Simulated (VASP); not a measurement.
Here is a VASP 6.6.1 calculation.

The input INCAR:

```
SYSTEM = MgSc2C2
ALGO = Normal
EDIFF = 1E-6
ENCUT = 600
GGA = PE
GGA_COMPAT = .False.
ISIF = 2
ISMEAR = 0
LASPH = .True.
LCHARG = .True.
LELF = .True.
LREAL = .False.
LVHAR = .True.
LWAVE = .False.
NBANDS = 28
NELM = 120
PREC = Accurate
SIGMA = 0.1
```

Contents of KPOINTS:

```
k-points
0
Gamma
  6 6 6
  0 0 0
```

File POSCAR:

```
MgSc2C2
1.0
   -1.6627538063      2.4439123366      4.1219149043
    1.6627538063     -2.4439123366      4.1219149043
    1.6627538063      2.4439123366     -4.1219149043
Mg Sc C
1 2 2
Direct
    0.0000000000      0.0000000000      0.0000000000
    0.3094068109      0.8094068109      0.5000000000
    0.6905931891      0.1905931891      0.5000000000
    0.6511886852      0.5000000000      0.1511886852
    0.3488113148      0.5000000000      0.8488113148
```

Potentials or basis: VASP PAW PBE potentials, release 64 (Mg_sv, Sc_sv, C).

Command:

```console
$ cat potpaw_PBE.64/Mg_sv/POTCAR potpaw_PBE.64/Sc_sv/POTCAR potpaw_PBE.64/C/POTCAR > POTCAR
$ mpirun -np 1 vasp_std > vasp.out
```

(1) Predict the largest force.

(2) Predict the band gap on the k mesh.

(3) Estimate the pressure.

Answers

(1) 0.086 eV/Å.

(2) zero (bands 20 and 21 overlap by 1.80 eV).

(3) 0.3 GPa.

Caveat: the cutoff is under 1.25 times the usual one of these potentials, so pressure, stress and relaxed cells hold a basis-set (Pulay) error.

A second look at the settings:

There is a fault in the input of the VASP run above. ENCUT = 600 eV leaves little margin over the default cutoff (ENMAX) of the Mg_sv potential. An incomplete basis shows most in the stress, where it acts as a false pressure (Pulay stress), and so also in a relaxed cell. The usual choice for stresses is about 1.3 times the largest ENMAX.

So the calculation was run again with this line in the INCAR, and nothing else changed:

```
ENCUT = 650
```

|  | first run | second run |
| --- | --- | --- |
| pressure (GPa) | 0.30 | 0.18 |
| largest force on an atom (eV/Å) | 0.086 | 0.079 |

Here the changes are small in absolute terms, which could only be known by checking.

Both runs used VASP 6.6.1, the later one in a build with local bug fixes that don't change this comparison. The second took 107 s on one core of an Intel Xeon 6975P-C, on a shared host.
